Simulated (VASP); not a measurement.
# Mesh, vacuum, cutoff and functional for Sr(111), part 2 of 2

How far does the level below the vacuum of Sr(111) depend on the numerical settings, and how far on the functional?

VASP 6.6.1, plane waves and PAW; the level of theory is named at each step.

So far, highest filled level below the vacuum (eV): step 2 (the base run) 2.62; step 11 (a lower cutoff, ENCUT 210) 2.61; step 12 (a lower cutoff, ENCUT 280) 2.62; step 13 (another smearing width, SIGMA 0.02) 2.59; step 14 (another smearing width, SIGMA 0.4) 2.71.

### 16. Another level, functional LDA, disp none (continued)

The PAW data sets were made with PBE, though LDA sets exist; this is a small mismatch.

This step gave:

```yaml
electronic_cycles: 37
free_energy_toten: -12.49 eV
energy_at_zero_smearing: -12.49 eV
fermi_energy: -0.0759 eV
vacuum_levels: 2.604, 2.604 eV
work_functions_of_the_upper_and_lower_face: 2.680, 2.680 eV
highest_filled_level_below_the_vacuum: 2.680 eV
```

Force by atom:

| atom | x (eV/Å) | y (eV/Å) | z (eV/Å) | size |
| --- | --- | --- | --- | --- |
| Sr1 | 0.000 | 0.000 | 0.233 | 0.233 |
| Sr2 | 0.000 | 0.000 | -0.051 | 0.051 |
| Sr3 | 0.000 | 0.000 | -0.009 | 0.009 |
| Sr4 | 0.000 | 0.000 | 0.000 | 0.000 |
| Sr5 | 0.000 | 0.000 | 0.009 | 0.009 |
| Sr6 | 0.000 | 0.000 | 0.051 | 0.051 |
| Sr7 | 0.000 | 0.000 | -0.233 | 0.233 |

Against the base run its depth below the vacuum changes by +0.06 eV.

### 17. Another level, functional PBE, disp none

This step: PBE; plane waves and PAW (Sr_sv) (VASP 6.6.1).

Input file INCAR:

```
SYSTEM = Sr
PREC = Normal
ENCUT = 350
EDIFF = 1E-06
NELM = 120
ISMEAR = 1
SIGMA = 0.1
LREAL = .FALSE.
ALGO = Normal
GGA = PE
NBANDS = 43
LORBIT = 11
LWAVE = .FALSE.
LCHARG = .FALSE.
KPAR = 4
IDIPOL = 3
LDIPOL = .TRUE.
DIPOL = 0.5 0.5 0.5
LVHAR = .TRUE.
LVACPOTAV = .TRUE.
```

Input file POSCAR:

```
Sr
1.0
    4.2992092296      0.0000000000      0.0000000000
    2.1496046148      3.7232244090      0.0000000000
    0.0000000000      0.0000000000     39.0617378200
Sr
7
Direct
    0.0000000000      0.0000000000      0.2304044956
    0.3333333333      0.3333333333      0.3202696637
    0.6666666667      0.6666666667      0.4101348319
    0.0000000000      0.0000000000      0.5000000000
    0.3333333333      0.3333333333      0.5898651681
    0.6666666667      0.6666666667      0.6797303363
    0.0000000000      0.0000000000      0.7695955044
```

Input file KPOINTS:

```
Automatic mesh
0
Gamma
9 9 1
0 0 0
```

PAW data sets: Sr_sv (PBE family, release 64).

Run with:

```console
mpirun -np 4 vasp_std
```

Elapsed: 52 s, on 4 MPI ranks of Intel Xeon Platinum 8559C (Emerald Rapids), shared host; peak memory 1.4 GiB.

Against the base run its depth below the vacuum changes by -0.03 eV.

### 18. Another level, functional RPBE, disp none

This step: RPBE; plane waves and PAW (Sr_sv) (VASP 6.6.1).

Edit INCAR of step 17 so:

```diff
@@ -9,3 +9,3 @@
 ALGO = Normal
-GGA = PE
+GGA = RP
 NBANDS = 43
```

POSCAR is that of step 17.

KPOINTS is that of step 17.

Run with:

```console
mpirun -np 4 vasp_std
```

Wall time 72 s (4 MPI ranks); peak memory 1.4 GiB; 4.7 min of CPU time.

Against the base run its depth below the vacuum changes by -0.08 eV.

### 19. Another level, functional optB88-vdW, disp nonlocal

This step: optB88-vdW; plane waves and PAW (Sr_sv) (VASP 6.6.1).

Edit INCAR of step 18 so:

```diff
@@ -9,3 +9,8 @@
 ALGO = Normal
-GGA = RP
+GGA = BO
+AGGAC = 0
+LUSE_VDW = .TRUE.
+PARAM1 = 0.1833333333
+PARAM2 = 0.22
+LASPH = .TRUE.
 NBANDS = 43
```

POSCAR is that of step 18.

KPOINTS is that of step 18.

Run with:

```console
mpirun -np 4 vasp_std
```

Elapsed: 4 min, on 4 MPI ranks; peak memory 2.8 GiB.

Against the base run its depth below the vacuum changes by +0.09 eV.

### 20. Another level, functional r2SCAN, disp none

This step: r2SCAN; plane waves and PAW (Sr_sv) (VASP 6.6.1).

Edit INCAR of step 19 so:

```diff
@@ -9,7 +9,3 @@
 ALGO = Normal
-GGA = BO
-AGGAC = 0
-LUSE_VDW = .TRUE.
-PARAM1 = 0.1833333333
-PARAM2 = 0.22
+METAGGA = R2SCAN
 LASPH = .TRUE.
```

POSCAR is that of step 19.

KPOINTS is that of step 19.

Run with:

```console
mpirun -np 4 vasp_std
```

It took 1.9 min on 4 MPI ranks; peak memory 1.4 GiB.

Against the base run its depth below the vacuum changes by +0.09 eV.

### 21. Side by side

Times are for 4 MPI ranks of Intel Xeon Platinum 8559C (Emerald Rapids), shared host. The runs compared:

| no. | functional | highest filled level below the vacuum (eV) | time | memory (GiB) |
| --- | --- | --- | --- | --- |
| 1 | LDA | 2.680 | 52 s | 1.1 |
| 2 | PBE | 2.592 | 52 s | 1.4 |
| 3 | RPBE | 2.541 | 72 s | 1.4 |
| 4 | optB88-vdW | 2.714 | 4 min | 2.8 |
| 5 | r2SCAN | 2.711 | 1.9 min | 1.4 |

### 22. All runs together

This step: slab, study of settings, base PBEsol; plane waves and PAW (VASP 6.6.1).

This step runs nothing: it gathers the runs above.

This step gave:

```
highest filled level below the vacuum : 2.623 eV
```

Energies of other functionals are not comparable and are left out. All runs:

| change from the base run | level below the vacuum (eV) | shift (eV) | energy change (meV/atom) | core seconds |
| --- | --- | --- | --- | --- |
| base | 2.623 | 0 | 0 | 232 |
| mesh 3 x 3 | 2.753 | 0.13 | 66.2 | 64.8 |
| mesh 6 x 6 | 2.637 | 0.013 | 6.7 | 168 |
| mesh 12 x 12 | 2.635 | 0.011 | -0.8 | 340 |
| vacuum 5 A | - | - | -50.3 | 112 |
| vacuum 8 A | - | - | -1.8 | 132 |
| vacuum 24 A | 2.626 | 0.002 | 0 | 280 |
| cutoff 210 eV | 2.608 | -0.016 | -10.4 | 104 |
| cutoff 280 eV | 2.621 | -0.002 | -2.5 | 184 |
| smearing 0.02 eV | 2.595 | -0.029 | -0.1 | 256 |
| smearing 0.4 eV | 2.705 | 0.082 | -2.3 | 312 |
| LDA | 2.68 | 0.056 | - | 208 |
| PBE | 2.592 | -0.031 | - | 208 |
| RPBE | 2.541 | -0.082 | - | 288 |
| optB88-vdW | 2.714 | 0.091 | - | 972 |
| r2SCAN | 2.711 | 0.088 | - | 452 |

### 23. Summary of results

* highest filled level below the vacuum: 2.62 eV

In words: The base run puts the highest filled level 2.62 eV below the vacuum at the upper face. Among the meshes tried the largest shift is 0.13 eV (mesh 3 x 3, at 0.28 times the cost). The vacuum widths shift it by about 0.01 eV or less. Among the lower cutoffs the largest shift is -0.02 eV (cutoff 210 eV, at 0.45 times the cost). Among the smearing widths the largest shift is 0.08 eV (smearing 0.4 eV, at 1.3 times the cost). With vacuum 5 A and vacuum 8 A the program printed no vacuum level, so no level is given there, and the line on vacuum widths holds for the others alone. The functionals span 0.17 eV, from RPBE to optB88-vdW. The program warns that it found no field-free region at its default tolerance, also in runs whose level could not be checked against a flat part of the potential; that adds doubt to those levels. The thickness of the slab was not varied, and the small cell can't reconstruct. Costs come from a shared host, and the base run also writes a finer density of states, so small ratios mean little. All runs hold the atoms as cut and share one family of PAW data sets, so relaxation and each functional's own lattice are left out. LASPH is on in the runs with optB88-vdW and r2SCAN and off in those with LDA, PBE, PBEsol and RPBE, so these rows differ in more than the functional. In 1 of the runs the program warns that the highest band is occupied, so too few bands may distort their numbers, and shifts that rest on them are no clean test of a setting.

### Rerun: too few bands

The log of the single point of Sr at PBEsol with SIGMA = 0.4 has this warning:

```text
 -----------------------------------------------------------------------------
|                                                                             |
|               ----> ADVICE to this user running VASP <----                  |
|                                                                             |
|     Your highest band is occupied at some k-points! Unless you are          |
|     performing a calculation for an insulator or semiconductor, without     |
|     unoccupied bands, you have included TOO FEW BANDS!! Please increase     |
|     the parameter NBANDS in file INCAR to ensure that the highest band      |
|     is unoccupied at all k-points. It is always recommended to include      |
|     a few unoccupied bands to accelerate the convergence of                 |
|     molecular-dynamics runs (even for insulators or semiconductors),        |
|     since the presence of unoccupied bands improves wavefunction            |
|     prediction and helps to suppress 'band-crossings'.                      |
|                                                                             |
 -----------------------------------------------------------------------------
```

With 43 bands, the top one holds electrons at some k points. With no empty band above it, the run can't tell whether further states should hold some too. If they should, the Fermi level and all that follows from it are off.

The log of the same run has this warning:

```text
 -----------------------------------------------------------------------------
|                                                                             |
|           W    W    AA    RRRRR   N    N  II  N    N   GGGG   !!!           |
|           W    W   A  A   R    R  NN   N  II  NN   N  G    G  !!!           |
|           W    W  A    A  R    R  N N  N  II  N N  N  G       !!!           |
|           W WW W  AAAAAA  RRRRR   N  N N  II  N  N N  G  GGG   !            |
|           WW  WW  A    A  R   R   N   NN  II  N   NN  G    G                |
|           W    W  A    A  R    R  N    N  II  N    N   GGGG   !!!           |
|                                                                             |
|     Did not find any points to average over, which means that no vacuum     |
|     field-free region was found. Please increase the size of  your cell     |
|     in the dimension of the dipole correction to obtain accurate            |
|     workfunction values.                                                    |
|                                                                             |
 -----------------------------------------------------------------------------
```

Levels are measured from the potential in the vacuum, so it has to be flat there. Widening the vacuum shows whether it was wide enough.

The rerun has more bands and has 16 Å more vacuum, with the slab unchanged. Changes to INCAR:

```diff
-NBANDS = 43
+NBANDS = 72
```

Before and after:

| run | bands | cell height (Å) | work function, upper face (eV) | wall time |
| --- | --- | --- | --- | --- |
| first run | 43 | 39.1 | 2.705 | 78 s |
| the same again | 43 | 39.1 | 2.705 | 2 min |
| test | 56 | 47.1 | 2.706 | 2.6 min |
| rerun | 72 | 55.1 | 2.706 | 4.5 min |

The last two rows agree within 0.001 eV, so these results are converged in these settings to about that. The warning on the bands is gone from the rerun's log. The rerun's log still has the warning on the vacuum. The first run was on 4 MPI ranks of Intel Xeon Platinum 8559C (Emerald Rapids), shared host. The new runs used another build of VASP 6.6.1, on 4 MPI ranks of AMD EPYC (Zen 3) in a virtual machine, shared host.

The work function at the upper face goes from 2.705 to 2.706 eV (0.0 %). The other numbers above are still those of the first settings.

[Lines on the potential files, build, host, timing and source positions are cut from VASP's logs without a mark.]

[Logs are printed without paths, hosts, clocks, repeated set-up lines and the standing remarks that a program may print on its own settings, such as how far it seeks lower states.]

[Hosts, paths, dates, database ids (printed as entryN), source tags and the programs' standing remarks are cut or masked in the printed files.]

[Runs that stopped without an error message from VASP are left out.]

[In band tables of VASP the shares of atoms and orbitals are scaled to a sum of 1 inside the atoms' spheres.]
